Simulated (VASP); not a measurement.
Write the native input for VASP 6.6.1 that does the following.

- Task: G0W0 quasiparticle levels
- Functional: LDA
- Potentials or basis: VASP PAW LDA potentials, release 64 (Pb_d_GW, S_GW)
- Cutoff: 500 eV
- k mesh: 4 × 4 × 4
- Occupations: gaussian, width 0.01 eV
- Spin: no spin polarisation
- Dipole correction: no
- GW scheme: G0W0
- GW iterations: 1
- Cutoff of the response function: 80
- Frequency points: 48
- Empty bands: 60
- Further INCAR settings: ALGO = EVGW0; EDIFF = 1e-08; NBANDS = 71

PbS:

```
Pb S
1.0
     0.00000    2.97057    2.97057
     2.97057    0.00000    2.97057
     2.97057    2.97057    0.00000
Pb S
1 1
Direct
  0.00000 0.00000 0.00000
  0.50000 0.50000 0.50000
```

The input as run:

POSCAR

```
PbS
1.0
    0.0000000000      2.9705683269      2.9705683269
    2.9705683269      0.0000000000      2.9705683269
    2.9705683269      2.9705683269      0.0000000000
Pb S
1 1
Direct
    0.0000000000      0.0000000000      0.0000000000
    0.5000000000      0.5000000000      0.5000000000
```

INCAR.step1

```
  ALGO = Normal
  EDIFF = 1E-8
  ENCUT = 500
  GGA = CA
  ISMEAR = 0
  LASPH = T
  LCHARG = F
  LREAL = F
  LWAVE = T
  NELM = 100
  PREC = Accurate
  SIGMA = 0.01
```

INCAR.step2

```
  ALGO = Exact
  EDIFF = 1E-8
  ENCUT = 500
  GGA = CA
  ISMEAR = 0
  ISTART = 1
  LASPH = T
  LCHARG = F
  LOPTICS = T
  LREAL = F
  LWAVE = T
  NBANDS = 71
  NELM = 1
  PREC = Accurate
  SIGMA = 0.01
```

INCAR.step3

```
  ALGO = EVGW0
  EDIFF = 1E-8
  ENCUT = 500
  ENCUTGW = 80.0
  GGA = CA
  ISMEAR = 0
  ISTART = 1
  LASPH = T
  LCHARG = F
  LREAL = F
  LWAVE = F
  NBANDS = 71
  NBANDSGW = 19
  NELMGW = 1
  NOMEGA = 48
  PREC = Accurate
  PRECFOCK = Fast
  SIGMA = 0.01
```

KPOINTS

```
k-points
0
Gamma
  4 4 4
```

Potentials or basis: VASP PAW LDA potentials, release 64 (Pb_d_GW, S_GW).

Command:

```sh
$ cat potpaw_LDA.64/Pb_d_GW/POTCAR potpaw_LDA.64/S_GW/POTCAR > POTCAR
$ cp INCAR.step1 INCAR
$ mpirun -np 1 vasp_std > vasp.out
$ cp INCAR.step2 INCAR
$ mpirun -np 1 vasp_std > vasp.out
$ cp INCAR.step3 INCAR
$ mpirun -np 1 vasp_std > vasp.out
```

Results of the run:

```
Quasiparticle gap                                   : 1.15 eV
Least direct quasiparticle gap                      : 1.15 eV
Band gap of the starting levels on the mesh         : 0.22 eV
Least direct gap of the starting levels on the mesh : 0.22 eV
```

Caveat: the k points lie up to 0.46 Å⁻¹ apart; screening cutoff and mesh are small and nothing is extrapolated, so the quasiparticle values aren't converged; spin-orbit coupling is left out, which moves the levels of the heavy elements.

Run time: 6.7 min on 1 thread of Intel Xeon 8259CL, on a shared host, peak memory 0.58 GiB.

A closer look at the VASP input:

There is a warning in the output of the VASP run above:

```
Automatic setting of frequency mesh for GW failed. Frequency mesh
properly not suitable for determining QP energies. Consider
increasing number of kpoints.
```

The frequency grid, with NOMEGA = 48 and OMEGAMAX left to VASP, is too coarse for a Kohn–Sham gap of 0.22 eV. The warning speaks of k-points, but it appears when OMEGAMAX/NOMEGA is more than about half the Kohn–Sham gap, and a denser frequency grid ends it on the same k mesh.

The run was repeated with these lines in the INCAR, and nothing else changed:

```
NOMEGA = 304
OMEGAMAX = 30
```

The warning no longer appears. A third run, with NOMEGA = 464, tests whether that is enough.

|  | first run | second run | third run |
| --- | --- | --- | --- |
| quasiparticle gap (eV) | 1.15 | 0.47 | 0.47 |

The coarse grid made the gap 0.68 eV too wide. Refining further doesn't move it, so about 0.47 eV is the value to keep from these settings. The k mesh, the bands and the response cutoff are unchanged, so this says nothing about their convergence.

All runs used VASP 6.6.1, the later ones in a build with local bug fixes that don't change this comparison. The second took 256 s on one core of an Intel Xeon Platinum 8375C, on a shared host.
